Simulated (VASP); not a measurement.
# Si (Fd-3m) in VASP: G0W0 quasiparticle levels with PBEsol

Aim: the G0W0 quasiparticle levels of Si with PBEsol.

All numbers are computed with VASP 6.6.1; they aren't measurements. Logs are shortened: lines on timing, memory, paths and dates and some standing lists are left out, and cuts for length are marked.

## (1) Starting point

Symmetry: Fd-3m, No. 227, cubic system. The conventional cell has a = 5.427 Å, b = 5.427 Å, c = 5.427 Å, α = 90.00°, β = 90.00°, γ = 90.00°. Si (site symmetry -43m) is surrounded by 4 Si at 2.35 Å.

## (2) G0W0 quasiparticle levels, PBEsol

POSCAR

```
Si
1.0
    0.0000000000      2.7135600000      2.7135600000
    2.7135600000      0.0000000000      2.7135600000
    2.7135600000      2.7135600000      0.0000000000
Si
2
Direct
    0.7500000000      0.7500000000      0.7500000000
    0.5000000000      0.5000000000      0.5000000000
```

INCAR.step1

```
SYSTEM = Si
PREC = Accurate
ENCUT = 450
EDIFF = 1E-8
ISMEAR = 0
SIGMA = 0.01
LREAL = .False.
LASPH = .True.
NELM = 60
ALGO = Fast
LWAVE = .True.
LCHARG = .False.
GGA = PS
KPAR = 8
```

INCAR.step2

```
SYSTEM = Si
PREC = Accurate
ENCUT = 450
EDIFF = 1E-8
ISMEAR = 0
SIGMA = 0.01
LREAL = .False.
LASPH = .True.
NELM = 1
ALGO = Exact
LWAVE = .True.
LCHARG = .False.
GGA = PS
NBANDS = 48
LOPTICS = .True.
ISTART = 1
KPAR = 8
```

INCAR.step3

```
SYSTEM = Si
PREC = Accurate
ENCUT = 450
EDIFF = 1E-8
ISMEAR = 0
SIGMA = 0.01
LREAL = .False.
LASPH = .True.
ALGO = EVGW0
LWAVE = .False.
LCHARG = .False.
GGA = PS
NELMGW = 1
NBANDS = 48
ENCUTGW = 80
NOMEGA = 50
PRECFOCK = Fast
ISTART = 1
NBANDSGW = 12
KPAR = 8
```

KPOINTS

```
Automatic mesh
0
Gamma
  4 4 4
  0 0 0
```

Potentials or basis: VASP PAW PBE potentials, release 64 (Si_GW).

Command:

```
$ cat potpaw_PBE.64/Si_GW/POTCAR > POTCAR
$ cp INCAR.step1 INCAR
$ mpirun -np 8 vasp_std > vasp.out
$ cp INCAR.step2 INCAR
$ mpirun -np 8 vasp_std > vasp.out
$ cp INCAR.step3 INCAR
$ mpirun -np 8 vasp_std > vasp.out
```

OUTCAR:

```text
SYSTEM = Si
   PREC = Accurate
   ENCUT = 450
   EDIFF = 1E-8
   ISMEAR = 0
   LREAL = .False.
   LASPH = .True.
   GGA = PS
   NELMGW = 1
   ENCUTGW = 80
   PRECFOCK = Fast
   ISTART = 1

 ion  position               nearest neighbor table
   1  0.750  0.750  0.750-   2 2.35   2 2.35   2 2.35   2 2.35
   2  0.500  0.500  0.500-   1 2.35   1 2.35   1 2.35   1 2.35

  LATTYP: Found a face centered cubic cell.
 ALAT       =     5.4271200000

  Lattice vectors:

 A1 = (   0.0000000000,   2.7135600000,   2.7135600000)
 A2 = (   2.7135600000,   0.0000000000,   2.7135600000)
 A3 = (   2.7135600000,   2.7135600000,   0.0000000000)

Analysis of symmetry for initial positions (statically):
=====================================================================
 Subroutine PRICEL returns:
 Original cell was already a primitive cell.

 Routine SETGRP: Setting up the symmetry group for a
 face centered cubic supercell.

 Subroutine GETGRP returns: Found 48 space group operations
 (whereof 24 operations were pure point group operations)
 out of a pool of 48 trial point group operations.

The static configuration has the point symmetry T_d .
 The point group associated with its full space group is O_h .

Analysis of symmetry for dynamics (positions and initial velocities):
=====================================================================
 Subroutine PRICEL returns:
 Original cell was already a primitive cell.

 Routine SETGRP: Setting up the symmetry group for a
 face centered cubic supercell.

 Subroutine GETGRP returns: Found 48 space group operations
 (whereof 24 operations were pure point group operations)
 out of a pool of 48 trial point group operations.

The dynamic configuration has the point symmetry T_d .
 The point group associated with its full space group is O_h .

 Subroutine INISYM returns: Found 48 space group operations
 (whereof 24 operations are pure point group operations),
 and found     1 'primitive' translations

----------------------------------------------------------------------------------------

                                     Primitive cell

  volume of cell :      39.9621

  direct lattice vectors                    reciprocal lattice vectors
     0.000000000  2.713560000  2.713560000    -0.184259792  0.184259792  0.184259792
     2.713560000  0.000000000  2.713560000     0.184259792 -0.184259792  0.184259792
     2.713560000  2.713560000  0.000000000     0.184259792  0.184259792 -0.184259792

  length of vectors
     3.837553354  3.837553354  3.837553354     0.319147321  0.319147321  0.319147321

  position of ions in fractional coordinates (direct lattice)
     0.750000000  0.750000000  0.750000000
     0.500000000  0.500000000  0.500000000

  ion indices of the primitive-cell ions
   primitive index   ion index
                 1           1
                 2           2

----------------------------------------------------------------------------------------

 KPOINTS: Automatic mesh

Automatic generation of k-mesh.
 Grid dimensions read from file:
 generate k-points for:    4    4    4

 Generating k-lattice:

  Cartesian coordinates                     Fractional coordinates (reciprocal lattice)
    -0.046064948  0.046064948  0.046064948     0.250000000  0.000000000  0.000000000
     0.046064948 -0.046064948  0.046064948     0.000000000  0.250000000  0.000000000
     0.046064948  0.046064948 -0.046064948     0.000000000  0.000000000  0.250000000

  Length of vectors
     0.079786830  0.079786830  0.079786830

  Shift w.r.t. Gamma in fractional coordinates (k-lattice)
     0.000000000  0.000000000  0.000000000

 Subroutine IBZKPT returns following result:
 ===========================================

 Found      8 irreducible k-points:

 Following reciprocal coordinates:
            Coordinates               Weight
  0.000000  0.000000  0.000000      1.000000
  0.250000  0.000000  0.000000      8.000000
  0.500000  0.000000  0.000000      4.000000
  0.250000  0.250000  0.000000      6.000000
  0.500000  0.250000  0.000000     24.000000
 -0.250000  0.250000  0.000000     12.000000
  0.500000  0.500000  0.000000      3.000000
 -0.250000  0.500000  0.250000      6.000000
   k-points           NKPTS =      8   k-points in BZ     NKDIM =     64   number of bands    NBANDS=     48
   number of dos      NEDOS =    301   number of ions     NIONS =      2
   total plane-waves  NPLWV =  21952
   dimension x,y,z NGX =    28 NGY =   28 NGZ =   28
   dimension x,y,z NGXF=    56 NGYF=   56 NGZF=   56
   ions per type =               2
   NGX,Y,Z   is equivalent  to a cutoff of  12.13, 12.13, 12.13 a.u.
   NGXF,Y,Z  is equivalent  to a cutoff of  24.26, 24.26, 24.26 a.u.
 SYSTEM =  Si
   PREC   = accura    normal or accurate (medium, high low for compatibility)
   ISTART =      1    job   : 0-new  1-cont  2-samecut
   ICHARG =      0    charge: 1-file 2-atom 10-const
   ISPIN  =      1    spin polarized calculation?
   LNONCOLLINEAR =      F non collinear calculations
   LSORBIT =      F    spin-orbit coupling
   LASPH  =      T    aspherical Exc in radial PAW
   ENCUT  =  450.0 eV  33.07 Ry    5.75 a.u.   6.64  6.64  6.64*2*pi/ulx,y,z
   NELM   =     60;   NELMIN=  2; NELMDL=  0     # of ELM steps
   EDIFF  = 0.1E-07   stopping-criterion for ELM
   LREAL  =      F    real-space projection
   EDIFFG = 0.1E-06   stopping-criterion for IOM
   NSW    =      0    number of steps for IOM
   IBRION =     -1    ionic relax: 0-MD 1-quasi-New 2-CG
   NFREE  =      0    steps in history (QN), initial steepest desc. (CG)
   ISIF   =      0    stress and relaxation
   ISYM   =      3    0-nonsym 1-usesym 2-fastsym
   POTIM  = 0.5000    time-step for ionic-motion
   TEBEG  =    0.0;   TEEND  =   0.0 temperature during run
   PSTRESS=    0.0 pullay stress
   NELECT =       8.0000    total number of electrons
   NUPDOWN=      -1.0000    fix difference up-down
   EMIN   =  10.00;   EMAX   =-10.00  energy-range for DOS
   EFERMI =   0.00;   METHOD = LEGACY
   ISMEAR =     0;   SIGMA  =   0.01  broadening in eV -4-tet -1-fermi 0-gaus
   EFERMI_NEDOS =   21; number of points for ismear=-14 and -15
   IALGO  =     38    algorithm
   IMIX   =      4    mixing-type and parameters
     AMIX     =   0.40;   BMIX     =  1.00
     AMIX_MAG =   1.60;   BMIX_MAG =  1.00
  volume/ion in A,a.u.               =      19.98       134.84
  Fermi-wavevector in a.u.,A,eV,Ry     =   0.957684  1.809760 12.478691  0.917158
  Thomas-Fermi vector in A             =   2.086724
   LORBIT       =      0    0 simple, 1 ext, 2 COOP (PROOUT), +10 PAW based schemes
   GGA     = PS    functional components
   LHFCALC =     T    Hartree Fock is set to
   PRECFOCK=fast      Normal, Fast or Accurate (Low or Medium for compatibility)
   ENCUT4O =  -1.0   cutoff for four orbital integrals eV
   NKREDX  =     1    reduce k-point grid by
   NKREDY  =     1    reduce k-point grid by
   NKREDZ  =     1    reduce k-point grid by
   AEXX    =    1.0000 exact exchange contribution
   HFSCREEN=    0.0000 screening length (either q_TF or 0.3 A-1)
   HFSCREENC=   0.0000 screening length for correlation (either q_TF or 0.3 A-1)
   ENCUTFOCK=  -1.0 apply spherical cutoff to Coloumb kernel
   IVDW    =     0    specifies the selected vdW correction
   LEPSILON=     F    determine dielectric tensor
   LRPA    =     F    only Hartree local field effects (RPA)
   LRPAFORCE           =     F    calculate RPA forces
   ENCUTGW             =  80.0    cutoff for response function in eV
   ENCUTGWSOFT         =  64.0    soft cutoff for Coulomb kernel in GW response function in eV
   ENCUTLF             =  -1.0    cutoff for local field effects
   NELMGW              =     1    number of iterations in solving QP/BSE equation
   NELMHF              =     1    number of iterations in the inner HF iteration
   NKREDLFX            =     1    NKREDLFY  =   1   NKREDLFZ  =   1
 non-spin polarized calculation
 Gauss-broadening in eV      SIGMA  =   0.01
  energy-cutoff  :      450.00
  volume of cell :       39.96
 maximum number of plane-waves:       893
 NGX is ok and might be reduce to    28
  NGX = 16; NGY = 16; NGZ = 16
   NGX = 13   NGY = 13   NGZ = 13
 maximum number of plane-waves:        70
 NGX is ok and might be reduce to    14

 QP shifts <psi_nk| G(iteration)W_0 |psi_nk>: iteration 1
 for sc-GW calculations column KS-energies equals QP-energies in previous step
 and V_xc(KS)=  KS-energies - (<T + V_ion + V_H > + <T+V_H+V_ion>^1  + <V_x>^1)

 k-point   1 :       0.0000    0.0000    0.0000
  band No.  KS-energies  QP-energies   sigma(KS)   V_xc(KS)     V^pw_x(r,r')   Z            occupation Imag(sigma)

      1      -6.5282      -6.7867     -10.8558     -10.4752     -17.4766       0.6793       2.0000       1.2489
      2       5.4866       5.3360     -11.6048     -11.4063     -12.9907       0.7588       2.0000       0.0787
      3       5.4866       5.3360     -11.6048     -11.4063     -12.9907       0.7588       2.0000       0.0787
      4       5.4866       5.3360     -11.6048     -11.4063     -12.9907       0.7588       2.0000       0.0787
      5       7.9875       8.4044      -9.6089     -10.1637      -5.5909       0.7515       0.0000      -0.0811
      6       7.9875       8.4044      -9.6089     -10.1637      -5.5909       0.7515       0.0000      -0.0811
      7       7.9875       8.4044      -9.6089     -10.1637      -5.5909       0.7515       0.0000      -0.0811
      8       8.8259       9.3950     -10.3150     -11.0757      -5.8122       0.7481       0.0000      -0.0934
      9      13.1551      13.6911      -9.3489     -10.0675      -4.2016       0.7458       0.0000      -0.2404
     10      13.1551      13.6911      -9.3489     -10.0675      -4.2016       0.7458       0.0000      -0.2404
     11      13.1892      13.3769      -7.8209      -8.0651      -2.6412       0.7685       0.0000      -0.2990
     12      16.5616      16.7525      -8.2808      -8.5306      -2.2604       0.7639       0.0000      -0.6108

 k-point   2 :       0.2500    0.0000    0.0000
  band No.  KS-energies  QP-energies   sigma(KS)   V_xc(KS)     V^pw_x(r,r')   Z            occupation Imag(sigma)
[... 97 lines left out ...]
      1      -2.1847      -2.4111     -11.3210     -10.9951     -16.0577       0.6946       2.0000       0.5555
      2      -2.1847      -2.4111     -11.3210     -10.9951     -16.0577       0.6946       2.0000       0.5555
      3       1.5540       1.2607     -10.4644     -10.0645     -12.8880       0.7337       2.0000       0.1460
      4       1.5540       1.2607     -10.4644     -10.0645     -12.8880       0.7337       2.0000       0.1460
      5       9.6460       9.9919      -9.2577      -9.7134      -4.9274       0.7591       0.0000      -0.1263
      6       9.6460       9.9919      -9.2577      -9.7134      -4.9274       0.7591       0.0000      -0.1263
      7      10.4226      10.8822      -9.5664     -10.1844      -4.6810       0.7436       0.0000      -0.1712
      8      10.4226      10.8822      -9.5664     -10.1844      -4.6810       0.7436       0.0000      -0.1712
      9      16.0212      16.5289     -10.0707     -10.7633      -3.8772       0.7331       0.0000      -0.5770
     10      16.0212      16.5289     -10.0707     -10.7633      -3.8772       0.7331       0.0000      -0.5770
     11      18.4703      18.9961      -9.8013     -10.5117      -3.3848       0.7402       0.0000      -0.7902
     12      18.4703      18.9961      -9.8013     -10.5117      -3.3848       0.7402       0.0000      -0.7902
```

Run time: 17 s. Hardware: 8 MPI ranks of Intel Xeon Platinum 8259CL at 2.50GHz (Skylake/Cascade Lake), shared host; peak memory 0.27 GiB.

What came out:

```yaml
Band_gap_on_the_k_mesh_mean-field_level: 0.56 eV, indirect (least direct gap 2.50 eV)
Quasiparticle_gap: 1.00 eV
Least_direct_quasiparticle_gap: 3.07 eV
```

Caveat: the k mesh is coarse (spacing up to 0.50 Å⁻¹), so the values aren't converged; screening cutoff and mesh are small and nothing is extrapolated, so the quasiparticle values aren't converged. A k mesh can miss the band edges.

Follow-up:

The output of the VASP run above holds a warning:

```
Automatic setting of frequency mesh for GW failed. Frequency mesh
properly not suitable for determining QP energies. Consider
increasing number of kpoints.
```

The frequency grid, with NOMEGA = 50 and OMEGAMAX left to VASP, is too coarse for a Kohn–Sham gap of 0.56 eV. The warning speaks of k-points, but it appears when OMEGAMAX/NOMEGA is more than about half the Kohn–Sham gap, and a denser frequency grid ends it on the same k mesh.

The run was repeated with these lines in the INCAR, and nothing else changed:

```
NOMEGA = 128
OMEGAMAX = 30
```

The warning no longer appears. A third run, with NOMEGA = 224, tests whether that is enough.

|  | first run | second run | third run |
| --- | --- | --- | --- |
| quasiparticle gap (eV) | 1.00 | 1.00 | 1.00 |
| least direct quasiparticle gap (eV) | 3.07 | 3.06 | 3.06 |

Here the coarse grid did no harm to the gap, which could only be known by checking. The k mesh, the bands and the response cutoff are unchanged, so this says nothing about their convergence.

All runs used VASP 6.6.1, the later ones in a build with local bug fixes that don't change this comparison. The second took 29 s on one core of an Intel Xeon 6975P-C, on a shared host.
